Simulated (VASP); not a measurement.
# A VASP study of Al2O3 (Corundum) (LDA): structure first, properties next, part 4 of 10

What structure and properties does LDA give Al2O3 (Corundum), and how near are they to the measured ones? The start is a cell from a database of measured crystal structures.

VASP 6.6.1, plane waves and PAW; the level of theory is named at each step.

So far, least gap on mesh and path (eV): step 5 (bands along the symmetry lines (LDA)) 6.40. The relaxed cell has a = 4.734, c = 12.903 Å (conventional setting).

## 7. Zone-centre phonons (LDA)

Level of this step: LDA; plane waves and PAW (Al, O) (VASP).

Zone-centre modes test whether the atoms sit at a minimum within this cell. IBRION = 8 takes the force constants from linear response, which needs tightly converged orbitals.

The input, INCAR:

```
SYSTEM = Al2O3
PREC = Accurate
ENCUT = 520
EDIFF = 1E-08
NELM = 100
ISMEAR = 0
SIGMA = 0.05
LREAL = .FALSE.
ALGO = Normal
GGA = CA
NBANDS = 34
LORBIT = 11
LWAVE = .FALSE.
LCHARG = .FALSE.
KPAR = 8
IBRION = 8
LEPSILON = .TRUE.
ISIF = 2
```

The input, POSCAR:

```
Al2O3
1.0
    2.3670620062      1.3666238864      4.3008486415
   -2.3670620062      1.3666238864      4.3008486415
    0.0000000000     -2.7332477729      4.3008486415
Al O
4 6
Direct
    0.3519681835      0.3519681835      0.3519681835
    0.1480318165      0.1480318165      0.1480318165
    0.6480318165      0.6480318165      0.6480318165
    0.8519681835      0.8519681835      0.8519681835
    0.5557658886      0.9442341114      0.2500000000
    0.2500000000      0.5557658886      0.9442341114
    0.9442341114      0.2500000000      0.5557658886
    0.4442341114      0.0557658886      0.7500000000
    0.7500000000      0.4442341114      0.0557658886
    0.0557658886      0.7500000000      0.4442341114
```

The input, KPOINTS:

```
Automatic mesh
0
Gamma
6 6 6
0 0 0
```

Potentials, in the order of the species: Al and O (LDA family, release 64).

Run with:

```bash
> mpirun -np 8 vasp_std
```

Log:

```text
[... set-up lines as in an earlier step ...]
 entering main loop
       N       E                     dE             d eps       ncg     rms          rms(c)
[... 11 cycles as in an earlier step ...]
DAV:  12    -0.831045886120E+02   -0.13945E-06   -0.38791E-06  2708   0.133E-02    0.620E-03
DAV:  13    -0.831045883062E+02    0.30581E-06   -0.11912E-06  2678   0.640E-03    0.152E-03
DAV:  14    -0.831045883043E+02    0.19231E-08   -0.44705E-08  2392   0.128E-03
   1 F= -.83104588E+02 E0= -.83104588E+02  d E =-.505080E-19
 Linear response reoptimize wavefunctions to high precision
DAV:   1    -0.831045883045E+02   -0.27740E-09   -0.64755E-09  1998   0.399E-04
DAV:   2    -0.831045883045E+02    0.16371E-10   -0.46886E-10  1434   0.130E-04
 Linear response G [H, r] |phi>, progress :
  Direction:   1
       N       E                     dE             d eps       ncg     rms
RMM:   1    -0.196896881467E+03   -0.19690E+03    0.13066E+02  5042   0.921E+01
RMM:   2    -0.170985575876E+03    0.25911E+02   -0.10698E+01  3753   0.183E+01
RMM:   3    -0.171035675399E+03   -0.50100E-01   -0.10769E-01  3925   0.180E+00
RMM:   4    -0.171037346464E+03   -0.16711E-02   -0.25855E-03  4092   0.235E-01
RMM:   5    -0.171037382748E+03   -0.36284E-04   -0.65856E-04  4149   0.446E-02
RMM:   6    -0.171037387572E+03   -0.48234E-05   -0.66060E-04  4228   0.220E-02
RMM:   7    -0.171037388955E+03   -0.13836E-05   -0.67594E-04  4272   0.196E-02
RMM:   8    -0.171037390397E+03   -0.14421E-05   -0.67889E-04  4216   0.194E-02
RMM:   9    -0.171037390313E+03    0.84691E-07   -0.63710E-04  4021   0.194E-02
RMM:  10    -0.171037389345E+03    0.96789E-06   -0.51524E-04  4018   0.195E-02
 Linear response G [H, r] |phi>, progress :
  Direction:   2
       N       E                     dE             d eps       ncg     rms
RMM:   1    -0.198740821963E+03   -0.19874E+03    0.12477E+02  5011   0.923E+01
RMM:   2    -0.172941392520E+03    0.25799E+02   -0.10682E+01  3770   0.183E+01
RMM:   3    -0.172988652128E+03   -0.47260E-01   -0.10677E-01  3923   0.178E+00
RMM:   4    -0.172989993362E+03   -0.13412E-02   -0.22899E-03  4087   0.232E-01
RMM:   5    -0.172990018011E+03   -0.24649E-04   -0.34397E-04  4159   0.430E-02
RMM:   6    -0.172990020147E+03   -0.21360E-05   -0.32242E-04  4227   0.211E-02
RMM:   7    -0.172990020156E+03   -0.93060E-08   -0.28619E-04  4265   0.188E-02
RMM:   8    -0.172990020324E+03   -0.16787E-06   -0.31210E-04  4199   0.185E-02
RMM:   9    -0.172990020086E+03    0.23805E-06   -0.27833E-04  4002   0.185E-02
RMM:  10    -0.172990021099E+03   -0.10132E-05   -0.17775E-04  4005   0.186E-02
 Linear response G [H, r] |phi>, progress :
  Direction:   3
       N       E                     dE             d eps       ncg     rms
RMM:   1    -0.196979033958E+03   -0.19698E+03    0.12465E+02  4905   0.922E+01
RMM:   2    -0.171957796091E+03    0.25021E+02   -0.10040E+01  3790   0.177E+01
RMM:   3    -0.172000943724E+03   -0.43148E-01   -0.98193E-02  3863   0.172E+00
RMM:   4    -0.172002408927E+03   -0.14652E-02   -0.19802E-03  4007   0.219E-01
RMM:   5    -0.172002437255E+03   -0.28328E-04   -0.30400E-04  4085   0.411E-02
RMM:   6    -0.172002437552E+03   -0.29639E-06   -0.26473E-04  4154   0.197E-02
RMM:   7    -0.172002437141E+03    0.41026E-06   -0.25823E-04  4188   0.174E-02
RMM:   8    -0.172002437172E+03   -0.31010E-07   -0.25522E-04  4067   0.172E-02
RMM:   9    -0.172002434807E+03    0.23652E-05   -0.17804E-04  3892   0.172E-02
RMM:  10    -0.172002437836E+03   -0.30290E-05    0.20506E-04  3877   0.172E-02
 Linear response to external field (no local field effect), progress :
  Direction:   1
       N       E                     dE             d eps       ncg     rms          rms(c)
RMM:   1    -0.534770821013E+00   -0.53477E+00   -0.14048E+00  4078   0.279E+00
RMM:   2    -0.534028189391E+00    0.74263E-03   -0.88610E-03  3645   0.411E-01
RMM:   3    -0.534128948088E+00   -0.10076E-03   -0.10285E-04  3901   0.420E-02
RMM:   4    -0.534130788069E+00   -0.18400E-05   -0.28601E-06  4033   0.574E-03
RMM:   5    -0.534130828650E+00   -0.40581E-07   -0.69588E-07  3985   0.157E-03
RMM:   6    -0.534130829856E+00   -0.12058E-08   -0.64567E-07  3643   0.106E-03
RMM:   7    -0.534130829810E+00    0.45637E-10   -0.64328E-07  3218   0.100E-03
RMM:   8    -0.534130829799E+00    0.10924E-10   -0.64589E-07  3132   0.100E-03
RMM:   9    -0.534130829798E+00    0.12862E-11   -0.66839E-07  3130   0.100E-03
 change of polarisation eV/A/(eV/A) component  1 :     1.068    -0.013    -0.022
 dielectric tensor                  component  1 :     3.316    -0.028    -0.048
 Linear response to external field (no local field effect), progress :
  Direction:   2
       N       E                     dE             d eps       ncg     rms          rms(c)
RMM:   1    -0.554071322676E+00   -0.55407E+00   -0.14694E+00  4063   0.283E+00
RMM:   2    -0.553058533444E+00    0.10128E-02   -0.91549E-03  3640   0.421E-01
RMM:   3    -0.553163161709E+00   -0.10463E-03   -0.10733E-04  3887   0.435E-02
RMM:   4    -0.553165040169E+00   -0.18785E-05   -0.28187E-06  4031   0.589E-03
RMM:   5    -0.553165081063E+00   -0.40895E-07   -0.59320E-07  3965   0.152E-03
RMM:   6    -0.553165082387E+00   -0.13235E-08   -0.53873E-07  3621   0.978E-04
RMM:   7    -0.553165082345E+00    0.41682E-10   -0.53578E-07  3189   0.921E-04
RMM:   8    -0.553165082338E+00    0.75865E-11   -0.53306E-07  3101   0.917E-04
RMM:   9    -0.553165082339E+00   -0.10169E-11   -0.51098E-07  3103   0.917E-04
 change of polarisation eV/A/(eV/A) component  2 :    -0.013     1.106    -0.065
 dielectric tensor                  component  2 :    -0.028     3.398    -0.141
 Linear response to external field (no local field effect), progress :
  Direction:   3
       N       E                     dE             d eps       ncg     rms          rms(c)
RMM:   1    -0.533262787651E+00   -0.53326E+00   -0.13922E+00  4071   0.278E+00
RMM:   2    -0.532202330704E+00    0.10605E-02   -0.84500E-03  3691   0.402E-01
RMM:   3    -0.532303375280E+00   -0.10104E-03   -0.10328E-04  3915   0.421E-02
RMM:   4    -0.532305248774E+00   -0.18735E-05   -0.29011E-06  4037   0.567E-03
RMM:   5    -0.532305292366E+00   -0.43591E-07   -0.65464E-07  3974   0.150E-03
RMM:   6    -0.532305294103E+00   -0.17376E-08   -0.60613E-07  3543   0.972E-04
RMM:   7    -0.532305294006E+00    0.97632E-10   -0.60280E-07  3095   0.920E-04
RMM:   8    -0.532305294007E+00   -0.10891E-11   -0.60497E-07  3072   0.917E-04
RMM:   9    -0.532305293996E+00    0.10927E-10   -0.63192E-07  3063   0.917E-04
 change of polarisation eV/A/(eV/A) component  3 :    -0.022    -0.065     1.065
 dielectric tensor                  component  3 :    -0.048    -0.141     3.308
[...]
RMM:   5    -0.872299621478E-02    0.47807E-05   -0.26229E-05 14071   0.148E-02    0.398E-03
RMM:   6    -0.871608717267E-02    0.69090E-05   -0.46331E-06 14213   0.451E-03    0.800E-04
RMM:   7    -0.871505958638E-02    0.10276E-05    0.74803E-07 14504   0.811E-04    0.347E-04
RMM:   8    -0.871507459878E-02   -0.15012E-07   -0.41537E-08 14528   0.338E-04    0.611E-05
RMM:   9    -0.871506005035E-02    0.14548E-07   -0.53165E-08 14621   0.135E-04    0.190E-05
RMM:  10    -0.871507769687E-02   -0.17647E-07   -0.10331E-07 14631   0.104E-04    0.981E-06
RMM:  11    -0.871508869238E-02   -0.10996E-07   -0.64672E-08 14731   0.957E-05    0.201E-06
RMM:  12    -0.871508692529E-02    0.17671E-08   -0.47322E-08 14736   0.912E-05    0.140E-06
 first order change of Fermi-energy   0.25440E-03
 force on displaced ion       1 direction 1 : -20.642  -0.000  -0.000
 Born effective charge ion    1 direction 1 :   2.942   0.026   0.000
 Linear response progress:
  Degree of freedom:   2/  5
       N       E                     dE             d eps       ncg     rms          rms(c)
RMM:   1    -0.187868357897E-01   -0.18787E-01   -0.18083E-02  8083   0.996E-01
RMM:   2    -0.875292989330E-02    0.10034E-01   -0.19968E-03  4805   0.274E-01    0.801E-02
RMM:   3    -0.855104798443E-02    0.20188E-03   -0.56030E-05  5018   0.552E-02    0.470E-02
RMM:   4    -0.844618747741E-02    0.10486E-03   -0.11144E-04  4990   0.560E-02    0.802E-03
RMM:   5    -0.843647169058E-02    0.97158E-05    0.32359E-05  5004   0.969E-03    0.392E-03
RMM:   6    -0.843648543463E-02   -0.13744E-07    0.41619E-06  5113   0.396E-03    0.162E-03
RMM:   7    -0.843442836798E-02    0.20571E-05    0.18725E-06  5116   0.157E-03    0.489E-04
RMM:   8    -0.843494286225E-02   -0.51449E-06   -0.45802E-07  5168   0.597E-04    0.161E-04
RMM:   9    -0.843492426527E-02    0.18597E-07   -0.14859E-06  5169   0.217E-04    0.390E-05
RMM:  10    -0.843495523855E-02   -0.30973E-07   -0.36133E-07  5210   0.126E-04    0.177E-05
RMM:  11    -0.843494134183E-02    0.13897E-07   -0.14180E-07  5205   0.974E-05    0.298E-06
RMM:  12    -0.843495855215E-02   -0.17210E-07   -0.55041E-07  5244   0.855E-05    0.112E-06
RMM:  13    -0.843495980886E-02   -0.12567E-08   -0.19817E-07  5187   0.833E-05    0.583E-07
RMM:  14    -0.843496764302E-02   -0.78342E-08   -0.18671E-07  5121   0.823E-05    0.257E-07
RMM:  15    -0.843496629058E-02    0.13524E-08   -0.18970E-07  5174   0.817E-05    0.704E-08
 first order change of Fermi-energy  -0.12406E+00
 force on displaced ion       1 direction 3 :   0.000   0.000 -19.278
 Born effective charge ion    1 direction 3 :   0.000  -0.000   2.912
 Linear response progress:
  Degree of freedom:   3/  5
       N       E                     dE             d eps       ncg     rms          rms(c)
RMM:   1    -0.367743975666E+00   -0.36774E+00    0.39476E-01  8776   0.302E+00
RMM:   2    -0.363636491536E+00    0.41075E-02   -0.66927E-03  8021   0.392E-01    0.176E-01
RMM:   3    -0.364580007323E+00   -0.94352E-03   -0.12655E-03  7439   0.164E-01    0.874E-02
RMM:   4    -0.366414320319E+00   -0.18343E-02   -0.11392E-03  7846   0.145E-01    0.185E-02
RMM:   5    -0.366414079480E+00    0.24084E-06   -0.41830E-05  8651   0.288E-02    0.665E-03
RMM:   6    -0.366456856192E+00   -0.42777E-04   -0.14573E-06  8857   0.532E-03    0.127E-03
RMM:   7    -0.366460318945E+00   -0.34628E-05   -0.36966E-07  8838   0.121E-03    0.626E-04
RMM:   8    -0.366462097584E+00   -0.17786E-05   -0.24632E-07  8865   0.777E-04    0.168E-04
RMM:   9    -0.366460959909E+00    0.11377E-05    0.45947E-09  8804   0.576E-04    0.780E-05
RMM:  10    -0.366461388041E+00   -0.42813E-06    0.62038E-07  8911   0.544E-04    0.246E-05
RMM:  11    -0.366461206421E+00    0.18162E-06    0.20331E-07  8976   0.539E-04    0.492E-06
RMM:  12    -0.366461243909E+00   -0.37488E-07    0.77215E-08  9172   0.528E-04    0.203E-06
RMM:  13    -0.366461230172E+00    0.13737E-07   -0.22367E-07  9180   0.526E-04    0.651E-07
RMM:  14    -0.366461236415E+00   -0.62430E-08   -0.64201E-08  9233   0.523E-04    0.442E-07
 first order change of Fermi-energy   0.91734E+01
 force on displaced ion       5 direction 1 : -18.584  -0.000  -0.000
 Born effective charge ion    5 direction 1 :  -2.060   0.000   0.000
 Linear response progress:
  Degree of freedom:   4/  5
       N       E                     dE             d eps       ncg     rms          rms(c)
RMM:   1    -0.367589087916E+00   -0.36759E+00    0.36830E-01 14735   0.299E+00
RMM:   2    -0.363638031975E+00    0.39511E-02   -0.60442E-03 13078   0.374E-01    0.172E-01
RMM:   3    -0.364606501464E+00   -0.96847E-03   -0.11595E-03 12137   0.157E-01    0.855E-02
RMM:   4    -0.366434657926E+00   -0.18282E-02   -0.10831E-03 12737   0.143E-01    0.173E-02
RMM:   5    -0.366388944228E+00    0.45714E-04   -0.41889E-05 14236   0.300E-02    0.457E-03
RMM:   6    -0.366450179568E+00   -0.61235E-04   -0.10078E-06 14565   0.486E-03    0.148E-03
RMM:   7    -0.366439333764E+00    0.10846E-04   -0.22286E-07 14542   0.181E-03    0.725E-04
RMM:   8    -0.366447346241E+00   -0.80125E-05   -0.16015E-07 14624   0.106E-03    0.172E-04
RMM:   9    -0.366447094797E+00    0.25144E-06    0.48033E-07 14630   0.570E-04    0.847E-05
RMM:  10    -0.366447182702E+00   -0.87904E-07    0.95711E-07 14719   0.549E-04    0.117E-05
RMM:  11    -0.366447163651E+00    0.19050E-07    0.58712E-08 14896   0.541E-04    0.603E-06
RMM:  12    -0.366447203269E+00   -0.39618E-07    0.32831E-07 15086   0.535E-04    0.154E-06
RMM:  13    -0.366447198707E+00    0.45629E-08   -0.38198E-07 15263   0.533E-04    0.479E-07
RMM:  14    -0.366447201645E+00   -0.29388E-08   -0.13822E-07 15337   0.531E-04    0.296E-07
RMM:  15    -0.366447201381E+00    0.26424E-09   -0.13372E-07 15693   0.529E-04    0.138E-07
RMM:  16    -0.366447202473E+00   -0.10920E-08   -0.16174E-07 15896   0.528E-04    0.119E-07
RMM:  17    -0.366447200743E+00    0.17296E-08   -0.21078E-07 16195   0.527E-04    0.841E-08
 first order change of Fermi-energy   0.86183E-04
 force on displaced ion       5 direction 2 :  -0.001 -19.086   6.086
 Born effective charge ion    5 direction 2 :   0.000  -1.864   0.338
 Linear response progress:
  Degree of freedom:   5/  5
       N       E                     dE             d eps       ncg     rms          rms(c)
RMM:   1    -0.368099534217E+00   -0.36810E+00    0.36990E-01 14559   0.298E+00
RMM:   2    -0.364445923827E+00    0.36536E-02   -0.61226E-03 13347   0.375E-01    0.170E-01
RMM:   3    -0.365454243988E+00   -0.10083E-02   -0.11578E-03 12067   0.156E-01    0.841E-02
RMM:   4    -0.367279378281E+00   -0.18251E-02   -0.10687E-03 12845   0.139E-01    0.182E-02
RMM:   5    -0.367240998547E+00    0.38380E-04   -0.54356E-05 13854   0.338E-02    0.497E-03
RMM:   6    -0.367338818524E+00   -0.97820E-04   -0.55899E-06 14475   0.897E-03    0.159E-03
RMM:   7    -0.367339857088E+00   -0.10386E-05   -0.15970E-07 14486   0.164E-03    0.509E-04
RMM:   8    -0.367342445143E+00   -0.25881E-05   -0.83433E-08 14571   0.643E-04    0.196E-04
RMM:   9    -0.367342395007E+00    0.50136E-07   -0.12005E-07 14610   0.489E-04    0.394E-05
RMM:  10    -0.367342300575E+00    0.94431E-07    0.12972E-07 14660   0.460E-04    0.144E-05
RMM:  11    -0.367342273281E+00    0.27294E-07    0.10803E-07 14821   0.453E-04    0.259E-06
RMM:  12    -0.367342300965E+00   -0.27684E-07   -0.28889E-07 14899   0.448E-04    0.980E-07
RMM:  13    -0.367342308959E+00   -0.79945E-08   -0.18917E-07 15126   0.447E-04    0.500E-07
RMM:  14    -0.367342309353E+00   -0.39365E-09   -0.23847E-07 15142   0.444E-04    0.238E-07
RMM:  15    -0.367342308512E+00    0.84153E-09   -0.19240E-07 15519   0.443E-04    0.186E-07
RMM:  16    -0.367342308523E+00   -0.11520E-10   -0.22038E-07 15712   0.441E-04    0.123E-07
RMM:  17    -0.367342307947E+00    0.57616E-09   -0.18260E-07 16044   0.441E-04    0.104E-07
RMM:  18    -0.367342308814E+00   -0.86668E-09   -0.19005E-07 16293   0.440E-04    0.575E-08
 first order change of Fermi-energy   0.14548E-04
 force on displaced ion       5 direction 3 :   0.000   6.088 -16.131
 Born effective charge ion    5 direction 3 :  -0.000   0.247  -1.942
 Born effective charges drift removed
 Linear response finished
```

The job ended after 4.1 min (8 MPI ranks of Intel Xeon 6975P-C (Granite Rapids), shared host; peak memory 6.5 GiB; 33 min of CPU time).

(Part 4 of 10 ends here.)

[Lines on the potential files, build, host, timing and source positions are cut from VASP's logs without a mark.]

[Logs are printed without paths, hosts, clocks, repeated set-up lines and the standing remarks that a program may print on its own settings, such as how far it seeks lower states.]

[Hosts, paths, dates, database ids (printed as entryN), source tags and the programs' standing remarks are cut or masked in the printed files.]
